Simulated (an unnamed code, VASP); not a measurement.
# Cross-check of WO2 between VASP and the unnamed code

Aim: how closely do two programs agree when they are given the same cell, functional and k mesh? The cell is taken from a series of runs on this material, whose earlier steps may have relaxed, scaled, displaced or heated it; both programs get it as it stands. Other levels of theory on this material are compared in a session of their own.

Program: the unnamed code. Level of theory: plane waves, with VASP 6.6.1 beside it; LDA. Results are calculated unless marked as measured.

**1. Set-up**

The cell holds 3 atoms: 1 W and 2 O. Its edges and angles: a = 2.709 Å, b = 2.709 Å, c = 28.700 Å, α = 90.0°, β = 90.0°, γ = 120.0°. Vacuum lies along c.

As a file:

```xyz
3
Lattice="2.7089 0.0000 0.0000 -1.3545 2.3460 0.0000 0.0000 0.0000 28.7000" Properties=species:S:1:pos:R:3
W     0.0000    1.5640   10.0000
O     1.3545    0.7820   11.2421
O     1.3545    0.7820    8.7579
```

**2. VASP: zone-centre phonons, LDA**

Second derivatives magnify differences that forces hide, and they need a tight electronic threshold.

Lines of VASP's logs that name or quote its potential files are left out.

Input file INCAR:

```
SYSTEM = WO2
PREC = Accurate
ENCUT = 600
EDIFF = 1E-08
NELM = 120
ISMEAR = 0
SIGMA = 0.01
LREAL = .FALSE.
ALGO = Normal
GGA = CA
NBANDS = 15
LASPH = .TRUE.
LORBIT = 11
LWAVE = .FALSE.
LCHARG = .FALSE.
ISIF = 2
LDIPOL = .TRUE.
IDIPOL = 3
DIPOL = 0.5 0.5 0.348
LVHAR = .TRUE.
IBRION = 8
GGA_COMPAT = .FALSE.
EFERMI = MIDGAP
NELMDL = -8
KPAR = 2
```

Input file POSCAR:

```
WO2
1.0
    2.7089442120      0.0000000000      0.0000000000
   -1.3544721060      2.3460145050      0.0000000000
    0.0000000000      0.0000000000     28.7000000000
W O
1 2
Direct
    0.3333333333      0.6666666667      0.3484320557
    0.6666666667      0.3333333333      0.3917114154
    0.6666666667      0.3333333333      0.3051526961
```

Input file KPOINTS:

```
Automatic mesh
0
Gamma
12 12 1
0 0 0
```

PAW data sets: W and O (LDA family, release 64).

The run is started by

```
$ mpirun -np 2 vasp_std
```

Numbers of over 12 decimals in the logs are rounded to 6 here.

Log:

```text
[banner, memory and clock lines left out]
running    2 mpi-ranks, on    1 nodes
 distrk:  each k-point on    1 cores,    2 groups
 distr:  one band on    1 cores,    1 groups

 POSCAR found type information on POSCAR W O
 POSCAR found :  2 types and       3 ions
 LDA part: xc-table for (Slater(with rela. corr.)+CA(PZ))
 , standard interpolation
 POSCAR, INCAR and KPOINTS ok, starting setup
 FFT: planning ... GRIDC
 FFT: planning ... GRID_SOFT
 FFT: planning ... GRID
 WAVECAR not read
 entering main loop
       N       E                     dE             d eps       ncg     rms          rms(c)
DAV:   1     0.181641273406E+03    0.18164E+03   -0.72986E+03   570   0.100E+03
DAV:   2    -0.140674227646E+02   -0.19571E+03   -0.17977E+03   995   0.221E+02
DAV:   3    -0.352494739385E+02   -0.21182E+02   -0.20997E+02   801   0.968E+01
DAV:   4    -0.355400571728E+02   -0.29058E+00   -0.28978E+00   675   0.136E+01
DAV:   5    -0.355435812318E+02   -0.35241E-02   -0.35232E-02   773   0.134E+00
DAV:   6    -0.355436505093E+02   -0.69277E-04   -0.69277E-04   682   0.185E-01
DAV:   7    -0.355436524967E+02   -0.19875E-05   -0.19875E-05   815   0.258E-02
DAV:   8    -0.355436525667E+02   -0.69998E-07   -0.69954E-07   689   0.452E-03    0.461E+01
DAV:   9    -0.318666609495E+02    0.36770E+01   -0.14166E+01   815   0.352E+01    0.159E+01
DAV:  10    -0.316547089040E+02    0.21195E+00   -0.29817E+00   759   0.185E+01    0.144E+01
DAV:  11    -0.314194486505E+02    0.23526E+00   -0.43532E-01   754   0.746E+00    0.327E+00
DAV:  12    -0.314162997867E+02    0.31489E-02   -0.46840E-02   675   0.196E+00    0.101E+00
DAV:  13    -0.314162496211E+02    0.50166E-04   -0.61665E-04   794   0.207E-01    0.645E-01
DAV:  14    -0.314161976495E+02    0.51972E-04   -0.40035E-04   724   0.129E-01    0.280E-01
[...]
DAV:  22    -0.314163405379E+02   -0.16700E-05   -0.30626E-08   625   0.659E-04    0.144E-04
DAV:  23    -0.314163420820E+02   -0.15442E-05   -0.58952E-08   686   0.665E-04    0.629E-04
DAV:  24    -0.314163423186E+02   -0.23656E-06   -0.40923E-09   589   0.208E-04    0.265E-04
DAV:  25    -0.314163424882E+02   -0.16965E-06   -0.17128E-09   544   0.166E-04    0.489E-05
DAV:  26    -0.314163425158E+02   -0.27532E-07   -0.10418E-10   593   0.704E-05    0.187E-05
DAV:  27    -0.314163425567E+02   -0.40937E-07   -0.22216E-10   446   0.701E-05    0.318E-05
DAV:  28    -0.314163425668E+02   -0.10045E-07    0.23422E-11   565   0.353E-05    0.381E-06
DAV:  29    -0.314163425707E+02   -0.38933E-08    0.42774E-11   579   0.273E-05
   1 F= -.31416343E+02 E0= -.31416343E+02  d E =0.000000E+00
 Linear response reoptimize wavefunctions to high precision
DAV:   1    -0.314163425708E+02   -0.12687E-09    0.57304E-11   607   0.882E-06
DAV:   2    -0.314163425708E+02   -0.67303E-10    0.51310E-11   635   0.343E-06
 Linear response DOF=           4
 Linear response progress:
  Degree of freedom:   1/  4
       N       E                     dE             d eps       ncg     rms          rms(c)
RMM:   1    -0.108822248785E+00   -0.10882E+00   -0.87284E-02  4851   0.211E+00
RMM:   2    -0.102599409926E+00    0.62228E-02   -0.36343E-03  3468   0.447E-01    0.360E-01
RMM:   3    -0.101634359494E+00    0.96505E-03   -0.35715E-04  3444   0.119E-01    0.217E-01
RMM:   4    -0.101271173332E+00    0.36319E-03   -0.68129E-04  3476   0.160E-01    0.213E-02
RMM:   5    -0.101308959274E+00   -0.37786E-04   -0.10164E-05  3592   0.220E-02    0.316E-03
RMM:   6    -0.101311233164E+00   -0.22739E-05   -0.78900E-08  3655   0.282E-03    0.433E-04
RMM:   7    -0.101310106546E+00    0.11266E-05   -0.54147E-10  3894   0.830E-04    0.245E-04
RMM:   8    -0.101310269629E+00   -0.16308E-06    0.48726E-09  3797   0.183E-04    0.526E-05
RMM:   9    -0.101310272204E+00   -0.25752E-08    0.29050E-08  3963   0.472E-05    0.234E-05
 first order change of Fermi-energy   0.14929E+01
 force on displaced ion       1 direction 1 : -31.854   0.003   0.000
 Linear response progress:
  Degree of freedom:   2/  4
       N       E                     dE             d eps       ncg     rms          rms(c)
RMM:   1    -0.172042391096E+00   -0.17204E+00   -0.11105E-01  1403   0.227E+00
RMM:   2    -0.156863302368E+00    0.15179E-01   -0.56694E-03   944   0.560E-01    0.240E-01
RMM:   3    -0.151343447619E+00    0.55199E-02   -0.94197E-03   957   0.458E-01    0.285E-01
RMM:   4    -0.149958351543E+00    0.13851E-02   -0.14262E-03   947   0.279E-01    0.127E-01
RMM:   5    -0.149520780327E+00    0.43757E-03   -0.25775E-03   975   0.342E-01    0.362E-02
RMM:   6    -0.149889705850E+00   -0.36893E-03   -0.81444E-05   924   0.490E-02    0.839E-03
RMM:   7    -0.149953298113E+00   -0.63592E-04    0.96497E-06   966   0.187E-02    0.440E-03
RMM:   8    -0.150122114744E+00   -0.16882E-03   -0.19294E-05   971   0.230E-02    0.144E-03
RMM:   9    -0.150148461698E+00   -0.26347E-04    0.67291E-07   995   0.568E-03    0.997E-04
RMM:  10    -0.150179671062E+00   -0.31209E-04   -0.48552E-06  1014   0.571E-03    0.476E-04
RMM:  11    -0.150178996211E+00    0.67485E-06    0.33402E-07  1016   0.158E-03    0.253E-04
RMM:  12    -0.150178303175E+00    0.69304E-06   -0.15529E-07  1057   0.124E-03    0.153E-04
RMM:  13    -0.150173046643E+00    0.52565E-05   -0.46527E-07  1041   0.677E-04    0.742E-05
RMM:  14    -0.150170261221E+00    0.27854E-05   -0.32587E-07  1041   0.251E-04    0.493E-05
RMM:  15    -0.150166731795E+00    0.35294E-05   -0.94948E-08  1032   0.268E-04    0.378E-05
RMM:  16    -0.150164984182E+00    0.17476E-05   -0.96573E-08  1011   0.129E-04    0.169E-05
RMM:  17    -0.150163597082E+00    0.13871E-05   -0.16667E-07  1052   0.175E-04    0.786E-06
RMM:  18    -0.150163494105E+00    0.10298E-06   -0.91449E-08  1017   0.381E-05    0.240E-06
RMM:  19    -0.150163377028E+00    0.11708E-06   -0.22000E-08  1010   0.417E-05    0.183E-06
RMM:  20    -0.150163376629E+00    0.39892E-09   -0.18523E-08   977   0.790E-06    0.681E-07
 first order change of Fermi-energy   0.71825E-01
 force on displaced ion       1 direction 3 :  -0.000   0.000 -56.683
 Linear response progress:
  Degree of freedom:   3/  4
       N       E                     dE             d eps       ncg     rms          rms(c)
RMM:   1    -0.347892982377E+00   -0.34789E+00    0.26479E-01  4666   0.432E+00
RMM:   2    -0.340392514755E+00    0.75005E-02   -0.67967E-03  3352   0.675E-01    0.282E-01
RMM:   3    -0.341512056065E+00   -0.11195E-02   -0.45265E-04  3143   0.149E-01    0.163E-01
RMM:   4    -0.343182360861E+00   -0.16703E-02   -0.35168E-04  3002   0.136E-01    0.206E-02
RMM:   5    -0.342990142795E+00    0.19222E-03   -0.16627E-05  3545   0.289E-02    0.339E-03
RMM:   6    -0.342921118471E+00    0.69024E-04   -0.77802E-07  3375   0.665E-03    0.737E-04
RMM:   7    -0.342923444761E+00   -0.23263E-05   -0.72963E-08  3841   0.167E-03    0.233E-04
RMM:   8    -0.342924396588E+00   -0.95183E-06   -0.12032E-08  3993   0.311E-04    0.886E-05
RMM:   9    -0.342924876477E+00   -0.47989E-06   -0.12306E-08  3988   0.738E-05    0.426E-05
RMM:  10    -0.342924978056E+00   -0.10158E-06   -0.80306E-09  3886   0.303E-05    0.639E-06
RMM:  11    -0.342924985041E+00   -0.69849E-08   -0.12693E-08  4071   0.795E-06    0.211E-06
 first order change of Fermi-energy  -0.74645E+00
 force on displaced ion       2 direction 1 : -16.686   0.000   0.001
 Linear response progress:
  Degree of freedom:   4/  4
       N       E                     dE             d eps       ncg     rms          rms(c)
RMM:   1    -0.458943671172E+00   -0.45894E+00    0.11091E-01  1415   0.491E+00
RMM:   2    -0.397228074829E+00    0.61716E-01   -0.21068E-02   947   0.118E+00    0.800E-01
RMM:   3    -0.395715813614E+00    0.15123E-02   -0.16717E-02   957   0.800E-01    0.480E-01
RMM:   4    -0.394436107756E+00    0.12797E-02   -0.49380E-03   958   0.462E-01    0.305E-01
RMM:   5    -0.395133996151E+00   -0.69789E-03   -0.46618E-04   959   0.132E-01    0.253E-02
RMM:   6    -0.395067990690E+00    0.66005E-04   -0.29397E-05   967   0.325E-02    0.175E-02
RMM:   7    -0.395029203486E+00    0.38787E-04   -0.10796E-05   960   0.230E-02    0.311E-03
RMM:   8    -0.395067103872E+00   -0.37900E-04   -0.15105E-06   943   0.507E-03    0.190E-03
RMM:   9    -0.395162749366E+00   -0.95645E-04   -0.58841E-06   992   0.956E-03    0.822E-04
RMM:  10    -0.395181632552E+00   -0.18883E-04   -0.84666E-07  1022   0.296E-03    0.576E-04
RMM:  11    -0.395188504688E+00   -0.68721E-05   -0.62460E-07  1021   0.211E-03    0.268E-04
RMM:  12    -0.395186519961E+00    0.19847E-05   -0.16363E-07  1062   0.112E-03    0.133E-04
RMM:  13    -0.395183232350E+00    0.32876E-05   -0.30096E-08  1068   0.601E-04    0.775E-05
RMM:  14    -0.395178855165E+00    0.43772E-05   -0.88881E-08  1059   0.395E-04    0.370E-05
RMM:  15    -0.395175790636E+00    0.30645E-05    0.40074E-08  1047   0.213E-04    0.214E-05
RMM:  16    -0.395173959431E+00    0.18312E-05    0.45812E-09  1020   0.138E-04    0.116E-05
RMM:  17    -0.395173082815E+00    0.87662E-06   -0.18602E-08  1016   0.109E-04    0.330E-06
RMM:  18    -0.395172928853E+00    0.15396E-06    0.25617E-09   996   0.402E-05    0.201E-06
RMM:  19    -0.395172881852E+00    0.47001E-07   -0.51363E-09   969   0.222E-05    0.131E-06
RMM:  20    -0.395172927229E+00   -0.45377E-07   -0.69708E-09   920   0.143E-05    0.551E-07
RMM:  21    -0.395172958244E+00   -0.31015E-07   -0.46939E-09   919   0.768E-06    0.384E-07
RMM:  22    -0.395173009034E+00   -0.50791E-07   -0.21556E-09   916   0.665E-06    0.169E-07
RMM:  23    -0.395173012850E+00   -0.38154E-08    0.92159E-10   842   0.388E-06    0.747E-08
 first order change of Fermi-energy  -0.47295E+01
 force on displaced ion       2 direction 3 :  -0.000   0.000 -33.989
 Linear response finished
```

From OUTCAR (step 2):

```text
ion  position               nearest neighbor table
   1  0.333  0.667  0.348-   3 2.00   3 2.00   3 2.00   2 2.00   2 2.00   2 2.00
   2  0.667  0.333  0.392-   1 2.00   1 2.00   1 2.00
   3  0.667  0.333  0.305-   1 2.00   1 2.00   1 2.00

  LATTYP: Found a hexagonal cell.
 ALAT       =     2.7089442120
 C/A-ratio  =    10.5945334248

 Subroutine GETGRP returns: Found 12 space group operations
 (whereof  6 operations were pure point group operations)

The static configuration has the point symmetry C_3v.
 The point group associated with its full space group is D_3h.

 Found     19 irreducible k-points:

   k-points           NKPTS =     19   k-points in BZ     NKDIM =     19   number of bands    NBANDS=     15

   dimension x,y,z NGX =    24 NGY =   24 NGZ =  240
   dimension x,y,z NGXF=    48 NGYF=   48 NGZF=  480

   ENCUT  =  600.0 eV  44.10 Ry    6.64 a.u.   5.41  5.41 57.32*2*pi/ulx,y,z

   NELECT =      18.0000    total number of electrons

 k-points in reciprocal lattice and weights: Automatic mesh
   0.00000000  0.00000000  0.00000000       0.007
   0.08333333 -0.00000000  0.00000000       0.042
   0.16666667 -0.00000000  0.00000000       0.042
   0.25000000  0.00000000  0.00000000       0.042
   0.33333333 -0.00000000  0.00000000       0.042
   0.41666667  0.00000000  0.00000000       0.042
   0.50000000  0.00000000  0.00000000       0.021
   0.08333333  0.08333333  0.00000000       0.042
   0.16666667  0.08333333  0.00000000       0.083
[...]
0.33333333  0.25000000  0.00000000       0.083
   0.33333333  0.33333333  0.00000000       0.014

 dipolmoment           0.000000      0.000000      0.000000 electrons x Angstroem

 average (electrostatic) potential at core
       1 -51.8036       2 -82.2124       3 -82.2124

  Total        5.5673197      5.5673197      0.6382926     -0.0000000      0.0000000      0.0000000
  in kB       48.9039676     48.9039676      5.6068350     -0.0000000      0.0000000      0.0000000
  external PRESSURE =      34.4715900 kB  Pullay stress =       0.0000000 kB

  energy-cutoff  :      600.00
  volume of cell :      182.39
      direct lattice vectors                 reciprocal lattice vectors
     2.708944212  0.000000000  0.000000000     0.369147506  0.213127412  0.000000000
    -1.354472106  2.346014505  0.000000000     0.000000000  0.426254824  0.000000000
     0.000000000  0.000000000 28.700000000     0.000000000  0.000000000  0.034843206

 POSITION                                       TOTAL-FORCE (eV/Angst)
 -----------------------------------------------------------------------------------
     -0.00000      1.56401     10.00000        -0.000000      0.000000     -0.000000
      1.35447      0.78200     11.24212         0.000000     -0.000000      0.292889
      1.35447      0.78200      8.75788         0.000000     -0.000000     -0.292889
 -----------------------------------------------------------------------------------
    total drift:                               -0.000000      0.000000      0.000061

 Eigenvectors and eigenvalues of the dynamical matrix
 ----------------------------------------------------

   1 f  =   24.479626 THz   153.810028 2PiTHz  816.552437 cm-1   101.239554 meV
             X         Y         Z           dx          dy          dz
     -0.000000  1.564010 10.000000     0.000000    0.000000   -0.355819
      1.354472  0.782005 11.242118     0.000000    0.000000    0.660830
      1.354472  0.782005  8.757882    -0.000000   -0.000000    0.660830

   2 f  =   22.694827 THz   142.595805 2PiTHz  757.017950 cm-1    93.858221 meV
             X         Y         Z           dx          dy          dz
     -0.000000  1.564010 10.000000     0.000000    0.000000    0.000000
      1.354472  0.782005 11.242118     0.000000    0.000000    0.707107
      1.354472  0.782005  8.757882    -0.000000   -0.000000   -0.707107

   3 f  =   16.894994 THz   106.154375 2PiTHz  563.556323 cm-1    69.872047 meV
             X         Y         Z           dx          dy          dz
     -0.000000  1.564010 10.000000    -0.385164    0.000001   -0.000000
      1.354472  0.782005 11.242118     0.652552   -0.000002    0.000000
      1.354472  0.782005  8.757882     0.652552   -0.000002   -0.000000

   4 f  =   16.894994 THz   106.154375 2PiTHz  563.556323 cm-1    69.872047 meV
             X         Y         Z           dx          dy          dz
     -0.000000  1.564010 10.000000    -0.000001   -0.385164    0.000000
      1.354472  0.782005 11.242118     0.000002    0.652552    0.000000
      1.354472  0.782005  8.757882     0.000002    0.652552   -0.000000

   5 f  =   16.329625 THz   102.602060 2PiTHz  544.697658 cm-1    67.533872 meV
             X         Y         Z           dx          dy          dz
     -0.000000  1.564010 10.000000     0.000000    0.000000   -0.000000
      1.354472  0.782005 11.242118    -0.707107    0.000001    0.000000
      1.354472  0.782005  8.757882     0.707107   -0.000001   -0.000000

   6 f  =   16.329625 THz   102.602060 2PiTHz  544.697658 cm-1    67.533872 meV
             X         Y         Z           dx          dy          dz
     -0.000000  1.564010 10.000000     0.000000    0.000000    0.000000
      1.354472  0.782005 11.242118    -0.000001   -0.707107    0.000000
      1.354472  0.782005  8.757882     0.000001    0.707107   -0.000000

   7 f/i=    0.002383 THz     0.014971 2PiTHz    0.079477 cm-1     0.009854 meV
             X         Y         Z           dx          dy          dz
     -0.000000  1.564010 10.000000     0.919728   -0.075817   -0.000000
      1.354472  0.782005 11.242118     0.271431   -0.022375   -0.000000
      1.354472  0.782005  8.757882     0.271431   -0.022375   -0.000000

   8 f/i=    0.002383 THz     0.014971 2PiTHz    0.079477 cm-1     0.009854 meV
             X         Y         Z           dx          dy          dz
     -0.000000  1.564010 10.000000    -0.075817   -0.919728   -0.000000
      1.354472  0.782005 11.242118    -0.022375   -0.271431   -0.000000
      1.354472  0.782005  8.757882    -0.022375   -0.271431   -0.000000

   9 f/i=    0.770252 THz     4.839634 2PiTHz   25.692832 cm-1     3.185504 meV
             X         Y         Z           dx          dy          dz
     -0.000000  1.564010 10.000000     0.000000   -0.000000    0.934555
      1.354472  0.782005 11.242118     0.000000   -0.000000    0.251602
      1.354472  0.782005  8.757882     0.000000   -0.000000    0.251602

 ELASTIC MODULI CONTR FROM IONIC RELAXATION (kBar)
 Direction    XX          YY          ZZ          XY          YZ          ZX
 --------------------------------------------------------------------------------
 XX        -161.6007   -126.9713   -360.1469     -0.0000     -0.0000     -0.0000
 YY        -126.9713   -161.6007   -360.1469     -0.0000      0.0000      0.0000
 ZZ        -360.1469   -360.1469   -898.9489     -0.0000      0.0000     -0.0000
 XY          -0.0000     -0.0000     -0.0000    -17.3147      0.0000      0.0000
 YZ          -0.0000      0.0000      0.0000      0.0000   -428.8281     -0.0000
 ZX          -0.0000      0.0000     -0.0000      0.0000     -0.0000   -520.5985
 --------------------------------------------------------------------------------

 vacuum level on the upper side and lower side of the slab         2.120         2.120
```

Energies printed during the response cycles are not total energies of the cell.

**A fault in the set-up: the dipole correction in a response run**

The input of VASP's phonon run in step 2 combines linear response (IBRION = 8) with the dipole correction (LDIPOL). VASP doesn't warn of that, but in this version the combination can spoil the modes that move atoms along the normal. The modes show it: a free slab can be moved in any direction at no cost, so three of them must be zero, yet only two lie within 10 cm⁻¹ of zero.

The rerun leaves the dipole correction out. Changes to INCAR:

```diff
-LDIPOL = .TRUE.
-IDIPOL = 3
-DIPOL = 0.5 0.5 0.348
-LVHAR = .TRUE.
```

The runs side by side:

| run | LDIPOL |
| --- | --- |
| first run | on |
| rerun | off |
| finite displacements | on |

The modes in cm⁻¹, with imaginary ones negative and each column sorted, so that a row need not be the same vibration throughout:

| no. | first run | rerun | finite displacements |
| --- | --- | --- | --- |
| 1 | -25.7 | -0.1 | 0.0 |
| 2 | -0.1 | -0.1 | 0.0 |
| 3 | -0.1 | -0.1 | 0.0 |
| 4 | 544.7 | 544.7 | 544.9 |
| 5 | 544.7 | 544.7 | 544.9 |
| 6 | 563.6 | 563.6 | 563.6 |
| 7 | 563.6 | 563.6 | 563.6 |
| 8 | 757.0 | 755.9 | 755.3 |
| 9 | 816.6 | 776.8 | 777.4 |

Finite displacements (IBRION = 6) are an independent check, and do work with the dipole correction. Row by row, the rerun and that check differ by at most 0.7 cm⁻¹. Differences are taken before rounding. The first run was on 2 MPI ranks of Intel Xeon 6975P-C (Granite Rapids), shared host. The new runs used another build of VASP 6.6.1, on 2 MPI ranks of AMD EPYC (Zen 3) in a virtual machine, shared host.

Row by row, the first run and the rerun differ most at no. 1 (-25.7 against -0.1 cm⁻¹) and no. 9 (816.6 against 776.8 cm⁻¹). The new values replace the first ones. The other numbers above are still those of the first settings.

[end of part 1 of 2]

[Lines on the potential files, build, host, timing and source positions are cut from VASP's logs without a mark.]

[Logs are printed without paths, hosts, clocks, repeated set-up lines and the standing remarks that a program may print on its own settings, such as how far it seeks lower states.]

[Hosts, paths, dates, database ids (printed as entryN), source tags and the programs' standing remarks are cut or masked in the printed files.]

[VASP runs that did not converge can be left out without a line of their own.]
